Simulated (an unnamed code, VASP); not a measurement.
# GaAs: VASP beside the unnamed code

Aim: how closely do two programs agree when they are given the same cell, functional and k mesh? The cell is taken from a series of runs on this material, whose earlier steps may have relaxed, scaled, displaced or heated it; both programs get it as it stands.

Main program and level: unnamed code; plane waves, with VASP 6.6.1 beside it; zone-centre phonons at LDA.

**1. The structure**

The structure is cubic, space group F-43m (No. 216). The conventional cell has a = 5.601 Å, b = 5.601 Å, c = 5.601 Å, α = 90.00°, β = 90.00°, γ = 90.00°. Nearest to Ga lie 4 As at 2.43 Å. Nearest to As lie 4 Ga at 2.43 Å. Farther neighbours are not listed.

Coordinates:

```
Ga As
1.0
    -2.80029    0.00000    2.80029
     0.00000    2.80029    2.80029
    -2.80029    2.80029    0.00000
Ga As
1 1
Direct
  0.00000 0.00000 0.00000
  0.25000 0.25000 0.25000
```

**2. VASP: zone-centre phonons, LDA**

Second derivatives magnify differences that forces hide, and they need a tight electronic threshold.

Lines of VASP's logs that name or quote its potential files are left out.

INCAR

```
SYSTEM = GaAs
PREC = Accurate
ENCUT = 500
EDIFF = 1E-08
NELM = 120
ISMEAR = 0
SIGMA = 0.01
LREAL = .FALSE.
ALGO = Normal
GGA = PW92
NBANDS = 15
LORBIT = 11
LWAVE = .FALSE.
LCHARG = .FALSE.
ISIF = 2
IBRION = 8
LEPSILON = .TRUE.
LASPH = .TRUE.
GGA_COMPAT = .FALSE.
EFERMI = MIDGAP
KPAR = 2
```

POSCAR

```
GaAs
1.0
   -2.8002886350      0.0000000000      2.8002886350
    0.0000000000      2.8002886350      2.8002886350
   -2.8002886350      2.8002886350      0.0000000000
Ga As
1 1
Direct
    0.0000000000      0.0000000000      0.0000000000
    0.2500000000      0.2500000000      0.2500000000
```

KPOINTS

```
Automatic mesh
0
Gamma
8 8 8
0 0 0
```

The projector-augmented-wave data sets are Ga_d and As (LDA family, release 64).

On the command line:

```sh
$ mpirun -np 2 vasp_std
```

The program printed:

```text
[banner, memory and clock lines left out]
running    2 mpi-ranks, on    1 nodes
 distrk:  each k-point on    1 cores,    2 groups
 distr:  one band on    1 cores,    1 groups

 POSCAR found type information on POSCAR GaAs
 POSCAR found :  2 types and       2 ions
|                                                                             |
|               ----> ADVICE to this user running VASP <----                  |
|                                                                             |
|     You enforced a specific xc type in the INCAR file but a different       |
|     [... a line on the potential file left out ...]
|     I HOPE YOU KNOW WHAT YOU ARE DOING!                                     |
|                                                                             |

 LDA part: xc-table for (Slater(with rela. corr.)+PW92), standard interpolation
 POSCAR, INCAR and KPOINTS ok, starting setup
 FFT: planning ... GRIDC
 FFT: planning ... GRID_SOFT
 FFT: planning ... GRID
 WAVECAR not read
 entering main loop
       N       E                     dE             d eps       ncg     rms          rms(c)
DAV:   1     0.830195728408E+02    0.83020E+02   -0.90622E+03   886   0.166E+03
DAV:   2    -0.321787832501E+01   -0.86237E+02   -0.82150E+02   996   0.320E+02
DAV:   3    -0.975975514919E+01   -0.65419E+01   -0.65205E+01  1059   0.696E+01
DAV:   4    -0.986753852857E+01   -0.10778E+00   -0.10777E+00  1068   0.100E+01
DAV:   5    -0.986895663287E+01   -0.14181E-02   -0.14181E-02  1094   0.103E+00    0.308E+00
DAV:   6    -0.967787017762E+01    0.19109E+00   -0.23094E-01  1326   0.886E+00    0.181E+00
DAV:   7    -0.963456020040E+01    0.43310E-01   -0.68384E-02  1240   0.203E+00    0.525E-01
DAV:   8    -0.963136756594E+01    0.31926E-02   -0.92323E-03  1059   0.111E+00    0.110E-01
DAV:   9    -0.963133596671E+01    0.31599E-04   -0.72661E-04  1123   0.341E-01    0.417E-02
DAV:  10    -0.963134081535E+01   -0.48486E-05   -0.41400E-05  1311   0.713E-02    0.219E-02
DAV:  11    -0.963134565864E+01   -0.48433E-05   -0.67352E-06  1052   0.408E-02    0.250E-03
DAV:  12    -0.963134553933E+01    0.11932E-06   -0.48831E-07  1251   0.102E-02    0.195E-03
DAV:  13    -0.963134554019E+01   -0.86493E-09   -0.69912E-08  1074   0.213E-03
   1 F= -.96313455E+01 E0= -.96313455E+01  d E =0.000000E+00
 Linear response reoptimize wavefunctions to high precision
DAV:   1    -0.963134554041E+01   -0.21737E-09   -0.11891E-09   871   0.288E-04
DAV:   2    -0.963134554042E+01   -0.15461E-10   -0.10693E-10   631   0.107E-04
 Linear response G [H, r] |phi>, progress :
  Direction:   1
       N       E                     dE             d eps       ncg     rms
RMM:   1    -0.413312678733E+02   -0.41331E+02    0.20818E+02  1042   0.231E+02
RMM:   2    -0.551167036534E+02   -0.13785E+02   -0.18603E+01  1750   0.337E+01
RMM:   3    -0.575656888961E+02   -0.24490E+01   -0.23353E+00  1729   0.810E+00
RMM:   4    -0.575662772442E+02   -0.58835E-03    0.40789E-02  1833   0.245E+00
RMM:   5    -0.575848177497E+02   -0.18541E-01    0.26417E-02  1836   0.582E-01
RMM:   6    -0.575863882814E+02   -0.15705E-02    0.25554E-02  1865   0.176E-01
RMM:   7    -0.575893005036E+02   -0.29122E-02   -0.26334E-03  1892   0.584E-02
RMM:   8    -0.575889960108E+02    0.30449E-03    0.56759E-04  1902   0.223E-02
RMM:   9    -0.575890950793E+02   -0.99068E-04   -0.40567E-04  1883   0.996E-03
RMM:  10    -0.575891168687E+02   -0.21789E-04   -0.62037E-04  1808   0.526E-03
RMM:  11    -0.575891263483E+02   -0.94796E-05   -0.71449E-04  1607   0.344E-03
RMM:  12    -0.575890744048E+02    0.51943E-04   -0.19479E-04  1410   0.268E-03
RMM:  13    -0.575890661633E+02    0.82415E-05   -0.11252E-04  1141   0.229E-03
RMM:  14    -0.575890676027E+02   -0.14394E-05   -0.12673E-04  1029   0.212E-03
RMM:  15    -0.575890565764E+02    0.11026E-04   -0.16633E-05   945   0.203E-03
RMM:  16    -0.575890580694E+02   -0.14930E-05   -0.31444E-05   904   0.204E-03
RMM:  17    -0.575890619468E+02   -0.38774E-05   -0.70423E-05   881   0.192E-03
RMM:  18    -0.575890625549E+02   -0.60812E-06   -0.76630E-05   852   0.203E-03
 Linear response G [H, r] |phi>, progress :
  Direction:   2
       N       E                     dE             d eps       ncg     rms
RMM:   1    -0.419865803706E+02   -0.41987E+02    0.23896E+02  1029   0.231E+02
RMM:   2    -0.537822034740E+02   -0.11796E+02   -0.24218E+01  1757   0.347E+01
RMM:   3    -0.557637406692E+02   -0.19815E+01   -0.25268E+00  1740   0.824E+00
RMM:   4    -0.557582124784E+02    0.55282E-02    0.20318E-02  1840   0.249E+00
RMM:   5    -0.557751726455E+02   -0.16960E-01    0.27370E-02  1848   0.607E-01
RMM:   6    -0.557768322067E+02   -0.16596E-02    0.25338E-02  1892   0.190E-01
RMM:   7    -0.557797355361E+02   -0.29033E-02   -0.25091E-03  1909   0.645E-02
RMM:   8    -0.557794383932E+02    0.29714E-03    0.62736E-04  1924   0.252E-02
[...]
Linear response to external field (no local field effect), progress :
  Direction:   2
       N       E                     dE             d eps       ncg     rms          rms(c)
RMM:   1    -0.391879687270E+00   -0.39188E+00    0.71002E+00   943   0.926E+00
RMM:   2    -0.372481230210E+01   -0.33329E+01   -0.17496E-02  1688   0.199E+00
RMM:   3    -0.374165489491E+01   -0.16843E-01   -0.29519E-02  1809   0.570E-01
[...]
RMM:  10    -0.339296181909E+01    0.15769E-04    0.51467E-07  6030   0.122E-03    0.962E-05
RMM:  11    -0.339295426245E+01    0.75566E-05   -0.62132E-07  5812   0.526E-04    0.138E-05
RMM:  12    -0.339295474380E+01   -0.48135E-06    0.30293E-08  4554   0.197E-04    0.623E-06
 change of polarisation eV/A/(eV/A) component  1 :     6.556    -1.326    -0.462
 dielectric tensor                  component  1 :    28.012    -5.462    -1.902
 Linear response to external field, progress :
  Direction:   2
       N       E                     dE             d eps       ncg     rms          rms(c)
RMM:   1    -0.381844607646E+00   -0.38184E+00    0.53157E+00  3094   0.829E+00
RMM:   2    -0.335659839280E+01   -0.29748E+01   -0.47806E-02  5524   0.184E+00    0.193E+00
RMM:   3    -0.332511033137E+01    0.31488E-01   -0.29849E-02  5641   0.107E+00    0.114E+00
RMM:   4    -0.338769914979E+01   -0.62589E-01   -0.34042E-02  5630   0.125E+00    0.985E-02
RMM:   5    -0.338788724575E+01   -0.18810E-03   -0.24943E-03  5660   0.351E-01    0.340E-02
RMM:   6    -0.339257339616E+01   -0.46862E-02   -0.15818E-04  5900   0.100E-01    0.202E-02
RMM:   7    -0.339271126960E+01   -0.13787E-03    0.81510E-06  5646   0.345E-02    0.204E-03
RMM:   8    -0.339303690291E+01   -0.32563E-03    0.32162E-06  5875   0.103E-02    0.926E-04
RMM:   9    -0.339297835792E+01    0.58545E-04    0.78907E-07  5938   0.387E-03    0.290E-04
RMM:  10    -0.339296311940E+01    0.15239E-04   -0.19163E-07  6050   0.123E-03    0.995E-05
RMM:  11    -0.339295492503E+01    0.81944E-05   -0.33878E-07  5768   0.528E-04    0.140E-05
RMM:  12    -0.339295551334E+01   -0.58831E-06    0.31007E-07  4574   0.198E-04    0.639E-06
 change of polarisation eV/A/(eV/A) component  2 :    -1.347     6.556     0.479
 dielectric tensor                  component  2 :    -5.550    28.012     1.974
 Linear response to external field, progress :
  Direction:   3
       N       E                     dE             d eps       ncg     rms          rms(c)
RMM:   1    -0.372814962937E+00   -0.37281E+00    0.54060E+00  3092   0.829E+00
RMM:   2    -0.335552035664E+01   -0.29827E+01   -0.40958E-02  5522   0.184E+00    0.193E+00
RMM:   3    -0.332511440995E+01    0.30406E-01   -0.29997E-02  5640   0.107E+00    0.114E+00
RMM:   4    -0.338768699695E+01   -0.62573E-01   -0.33982E-02  5626   0.125E+00    0.985E-02
RMM:   5    -0.338791188331E+01   -0.22489E-03   -0.27934E-03  5664   0.351E-01    0.340E-02
RMM:   6    -0.339256520474E+01   -0.46533E-02   -0.90459E-05  5900   0.100E-01    0.202E-02
RMM:   7    -0.339271087891E+01   -0.14567E-03    0.39905E-06  5643   0.344E-02    0.204E-03
RMM:   8    -0.339303550859E+01   -0.32463E-03    0.95614E-06  5876   0.103E-02    0.926E-04
RMM:   9    -0.339297753336E+01    0.57975E-04    0.17416E-06  5941   0.388E-03    0.289E-04
RMM:  10    -0.339296231798E+01    0.15215E-04    0.44007E-07  6048   0.123E-03    0.989E-05
RMM:  11    -0.339295432705E+01    0.79909E-05   -0.46901E-07  5778   0.527E-04    0.136E-05
RMM:  12    -0.339295491519E+01   -0.58814E-06   -0.34347E-09  4549   0.197E-04    0.640E-06
 change of polarisation eV/A/(eV/A) component  3 :    -0.749     1.077     6.556
 dielectric tensor                  component  3 :    -3.088     4.437    28.012
 Linear response DOF=           2
 Linear response progress:
  Degree of freedom:   1/  2
       N       E                     dE             d eps       ncg     rms          rms(c)
RMM:   1    -0.167246099353E+00   -0.16725E+00    0.11000E-01  3605   0.856E+00
RMM:   2    -0.165480561942E+00    0.17655E-02   -0.24395E-02  5392   0.134E+00    0.444E-02
RMM:   3    -0.165744281366E+00   -0.26372E-03   -0.35116E-03  5669   0.405E-01    0.280E-02
RMM:   4    -0.165644753611E+00    0.99528E-04   -0.18776E-03  5986   0.173E-01    0.928E-03
RMM:   5    -0.165605713809E+00    0.39040E-04   -0.22789E-05  5870   0.407E-02    0.357E-03
RMM:   6    -0.165603314994E+00    0.23988E-05    0.38604E-05  5839   0.145E-02    0.485E-04
RMM:   7    -0.165602368581E+00    0.94641E-06    0.12444E-05  5775   0.604E-03    0.282E-04
RMM:   8    -0.165603184264E+00   -0.81568E-06    0.12749E-05  5936   0.260E-03    0.997E-05
RMM:   9    -0.165604666321E+00   -0.14821E-05    0.58655E-06  5748   0.110E-03    0.223E-05
RMM:  10    -0.165605066134E+00   -0.39981E-06    0.18105E-06  5969   0.513E-04    0.720E-06
RMM:  11    -0.165605027338E+00    0.38797E-07    0.10957E-06  5804   0.229E-04    0.328E-06
RMM:  12    -0.165605068158E+00   -0.40821E-07    0.97427E-07  5828   0.112E-04    0.299E-06
RMM:  13    -0.165605135621E+00   -0.67463E-07    0.53218E-07  5831   0.580E-05    0.809E-07
RMM:  14    -0.165605159706E+00   -0.24085E-07    0.31631E-07  5840   0.314E-05    0.384E-07
RMM:  15    -0.165605180046E+00   -0.20340E-07    0.13232E-07  4862   0.190E-05    0.197E-07
RMM:  16    -0.165605181693E+00   -0.16468E-08    0.12873E-07  4260   0.134E-05    0.833E-08
 first order change of Fermi-energy   0.10514E+01
 force on displaced ion       1 direction 1 :  -9.804  -0.000  -0.000
 Born effective charge ion    1 direction 1 :   2.037   0.000   0.000
 Linear response progress:
  Degree of freedom:   2/  2
       N       E                     dE             d eps       ncg     rms          rms(c)
RMM:   1    -0.452111216290E-01   -0.45211E-01    0.61197E-02  6293   0.155E+00
RMM:   2    -0.444655441690E-01    0.74558E-03   -0.41724E-03  5089   0.407E-01    0.833E-02
RMM:   3    -0.444308296790E-01    0.34714E-04   -0.35222E-04  5696   0.131E-01    0.458E-02
RMM:   4    -0.445923974936E-01   -0.16157E-03    0.55035E-07  5647   0.570E-02    0.413E-03
RMM:   5    -0.446005281412E-01   -0.81306E-05    0.27615E-06  5880   0.174E-02    0.237E-03
RMM:   6    -0.445895333519E-01    0.10995E-04   -0.11606E-06  5653   0.520E-03    0.701E-04
RMM:   7    -0.445891119702E-01    0.42138E-06   -0.46599E-07  5822   0.185E-03    0.317E-04
RMM:   8    -0.445878804394E-01    0.12315E-05   -0.14229E-07  5704   0.719E-04    0.401E-05
RMM:   9    -0.445877956160E-01    0.84823E-07    0.40916E-09  5943   0.250E-04    0.147E-05
RMM:  10    -0.445877220631E-01    0.73553E-07    0.50030E-09  5671   0.898E-05    0.426E-06
RMM:  11    -0.445877203873E-01    0.16758E-08   -0.15806E-09  5731   0.358E-05    0.136E-06
 first order change of Fermi-energy  -0.10521E+01
 force on displaced ion       2 direction 1 :  -9.762   0.000   0.000
 Born effective charge ion    2 direction 1 :  -2.393   0.000   0.000
 Born effective charges drift removed
 Linear response finished
```

Parts of OUTCAR (step 2):

```text
ion  position               nearest neighbor table
   1  0.000  0.000  0.000-   2 2.43   2 2.43   2 2.43   2 2.43
   2  0.250  0.250  0.250-   1 2.43   1 2.43   1 2.43   1 2.43

  LATTYP: Found a face centered cubic cell.
 ALAT       =     5.6005772700

 Subroutine GETGRP returns: Found 24 space group operations
 (whereof 24 operations were pure point group operations)

The static configuration has the point symmetry T_d .

 Found     29 irreducible k-points:

   k-points           NKPTS =     29   k-points in BZ     NKDIM =     29   number of bands    NBANDS=     15

   dimension x,y,z NGX =    30 NGY =   30 NGZ =   30
   dimension x,y,z NGXF=    60 NGYF=   60 NGZF=   60

   ENCUT  =  500.0 eV  36.75 Ry    6.06 a.u.   7.22  7.22  7.22*2*pi/ulx,y,z

   NELECT =      18.0000    total number of electrons

 k-points in reciprocal lattice and weights: Automatic mesh
   0.00000000  0.00000000  0.00000000       0.002
   0.12500000  0.00000000  0.00000000       0.016
   0.25000000  0.00000000  0.00000000       0.016
   0.37500000  0.00000000  0.00000000       0.016
   0.50000000  0.00000000  0.00000000       0.008
   0.12500000  0.12500000  0.00000000       0.012
   0.25000000  0.12500000  0.00000000       0.047
   0.37500000  0.12500000  0.00000000       0.047
   0.50000000  0.12500000  0.00000000       0.047
[...]
-0.37500000  0.50000000  0.12500000       0.023
  -0.25000000  0.50000000  0.25000000       0.012

 average (electrostatic) potential at core
       1 -67.2988       2 -53.5418

  Total        0.0965897      0.0965897      0.0965897      0.0000000      0.0000000     -0.0000000
  in kB        3.5237326      3.5237326      3.5237326      0.0000000      0.0000000     -0.0000000
  external PRESSURE =       3.5237326 kB  Pullay stress =       0.0000000 kB

  energy-cutoff  :      500.00
  volume of cell :       43.92
      direct lattice vectors                 reciprocal lattice vectors
    -2.800288635  0.000000000  2.800288635    -0.178553023 -0.178553023  0.178553023
     0.000000000  2.800288635  2.800288635     0.178553023  0.178553023  0.178553023
    -2.800288635  2.800288635  0.000000000    -0.178553023  0.178553023 -0.178553023

 POSITION                                       TOTAL-FORCE (eV/Angst)
 -----------------------------------------------------------------------------------
      0.00000      0.00000      0.00000         0.000000      0.000000      0.000000
     -1.40014      1.40014      1.40014        -0.000000     -0.000000     -0.000000
 -----------------------------------------------------------------------------------
    total drift:                                0.000001     -0.000001     -0.000000

 MACROSCOPIC STATIC DIELECTRIC TENSOR (including local field effects in DFT)
 ------------------------------------------------------
          28.012046     0.000000     0.000000
           0.000000    28.012046     0.000000
          -0.000000    -0.000000    28.012046
 ------------------------------------------------------

 PIEZOELECTRIC TENSOR (including local field effects)  for field in x, y, z        (C/m^2)
          XX          YY          ZZ          XY          YZ          ZX
  --------------------------------------------------------------------------------
  x     0.00000     0.00000     0.00000     0.00000     0.96489     0.00000
  y    -0.00000    -0.00000    -0.00000     0.00000     0.00000     0.96489
  z     0.00000     0.00000    -0.00000     0.96489    -0.00000    -0.00000

 BORN EFFECTIVE CHARGES (including local field effects) (in |e|, cummulative output)
 ---------------------------------------------------------------------------------
 ion    1
    1     2.20923    -0.00000    -0.00000
    2     0.00000     2.20923     0.00000
    3     0.00000    -0.00000     2.20923
 ion    2
    1    -2.20923     0.00000     0.00000
    2    -0.00000    -2.20923     0.00000
    3    -0.00000     0.00000    -2.20923

 Eigenvectors and eigenvalues of the dynamical matrix
 ----------------------------------------------------

   1 f  =    8.136977 THz    51.126133 2PiTHz  271.420331 cm-1    33.651817 meV
             X         Y         Z           dx          dy          dz
      0.000000  0.000000  0.000000     0.000000    0.720438    0.000000
     -1.400144  1.400144  1.400144     0.000000   -0.693519    0.000000

   2 f  =    8.136977 THz    51.126133 2PiTHz  271.420331 cm-1    33.651817 meV
             X         Y         Z           dx          dy          dz
      0.000000  0.000000  0.000000     0.720438    0.000000    0.000000
     -1.400144  1.400144  1.400144    -0.693519    0.000000    0.000000

   3 f  =    8.136977 THz    51.126133 2PiTHz  271.420331 cm-1    33.651817 meV
             X         Y         Z           dx          dy          dz
      0.000000  0.000000  0.000000     0.000000    0.000000    0.720438
     -1.400144  1.400144  1.400144     0.000000    0.000000   -0.693519

   4 f/i=    0.008629 THz     0.054215 2PiTHz    0.287816 cm-1     0.035685 meV
             X         Y         Z           dx          dy          dz
      0.000000  0.000000  0.000000    -0.693519    0.000000    0.000000
     -1.400144  1.400144  1.400144    -0.720438    0.000000    0.000000

   5 f/i=    0.008629 THz     0.054215 2PiTHz    0.287816 cm-1     0.035685 meV
             X         Y         Z           dx          dy          dz
      0.000000  0.000000  0.000000     0.000000   -0.693519    0.000000
     -1.400144  1.400144  1.400144     0.000000   -0.720438    0.000000

   6 f/i=    0.008629 THz     0.054215 2PiTHz    0.287816 cm-1     0.035685 meV
             X         Y         Z           dx          dy          dz
      0.000000  0.000000  0.000000     0.000000    0.000000   -0.693519
     -1.400144  1.400144  1.400144     0.000000    0.000000   -0.720438

 MACROSCOPIC STATIC DIELECTRIC TENSOR IONIC CONTRIBUTION
 ------------------------------------------------------
           2.055593    -0.000000    -0.000000
          -0.000000     2.055593     0.000000
          -0.000000     0.000000     2.055593
 ------------------------------------------------------

 ELASTIC MODULI CONTR FROM IONIC RELAXATION (kBar)
 Direction    XX          YY          ZZ          XY          YZ          ZX
 --------------------------------------------------------------------------------
 XX          -0.0000     -0.0000     -0.0000      0.0000     -0.0000      0.0000
 YY          -0.0000     -0.0000     -0.0000      0.0000      0.0000      0.0000
 ZZ          -0.0000     -0.0000     -0.0000     -0.0000      0.0000      0.0000
 XY           0.0000      0.0000     -0.0000   -204.6525      0.0000     -0.0000
 YZ          -0.0000      0.0000      0.0000      0.0000   -204.6525      0.0000
 ZX           0.0000      0.0000      0.0000     -0.0000      0.0000   -204.6525
 --------------------------------------------------------------------------------

 PIEZOELECTRIC TENSOR IONIC CONTR  for field in x, y, z        (C/m^2)
          XX          YY          ZZ          XY          YZ          ZX
  --------------------------------------------------------------------------------
  x    -0.00000     0.00000     0.00000     0.00000    -0.61031     0.00000
  y     0.00000     0.00000     0.00000    -0.00000     0.00000    -0.61031
  z     0.00000     0.00000    -0.00000    -0.61031     0.00000    -0.00000
```

With a direct gap this small, the dielectric response converges slowly with the mesh, so tensor and charges are uncertain; a mesh that holds the point of the least gap tends to give too large a tensor.

**Going back: too coarse a k mesh for the dielectric tensor**

The dielectric tensor of VASP's phonon run in step 2 comes from a 8×8×8 mesh. It converges far more slowly with the k mesh than the energy does, because the transitions with the least energy weigh most and often lie in a small part of the zone. VASP doesn't warn of that, so only denser meshes can show it.

The rerun has a denser mesh (without the modes, to save time). Changes to INCAR:

```diff
-IBRION = 8
-KPAR = 2
```

KPOINTS:

```
Automatic mesh
0
Gamma
48 48 48
0 0 0
```

VASP rounds the bands to 16 for these ranks. Before and after:

| run | k mesh | ε∞ xx | Born charge xx of the first Ga (e) | Born charge xx of the first As (e) |
| --- | --- | --- | --- | --- |
| first run | 8×8×8 | 28.012 | 2.209 | -2.209 |
| the same again | 8×8×8 | 28.012 | 2.209 | -2.209 |
| test | 12×12×12 | 17.434 | 2.071 | -2.071 |
| test | 16×16×16 | 15.040 | 2.048 | -2.048 |
| test | 24×24×24 | 13.978 | 2.041 | -2.041 |
| test | 32×32×32 | 13.781 | 2.040 | -2.040 |
| rerun | 48×48×48 | 13.714 | 2.040 | -2.040 |

The last two rows agree within 0.067 in ε∞ and 0.001 e, so these results are converged in this setting to about that. The first run was on 2 MPI ranks of Intel Xeon Platinum 8375C at 2.90GHz (Ice Lake), shared host. The new runs used another build of VASP 6.6.1, and the rerun was on 8 MPI ranks of AMD EPYC (Zen 3) in a virtual machine, shared host.

ε∞ xx goes from 28.012 to 13.714 (-51.0 %), the Born charge xx of the first Ga goes from 2.209 to 2.040 e (-7.7 %) and the Born charge xx of the first As goes from -2.209 to -2.040 e (-7.7 %). The new values replace the first ones. Whatever else rests on the first run is still printed as it gave it, and may be off too.

(Part 1 of 2 ends here.)

[Lines on the potential files, build, host, timing and source positions are cut from VASP's logs without a mark.]

[Logs are printed without paths, hosts, clocks, repeated set-up lines and the standing remarks that a program may print on its own settings, such as how far it seeks lower states.]

[Hosts, paths, dates, database ids (printed as entryN), source tags and the programs' standing remarks are cut or masked in the printed files.]
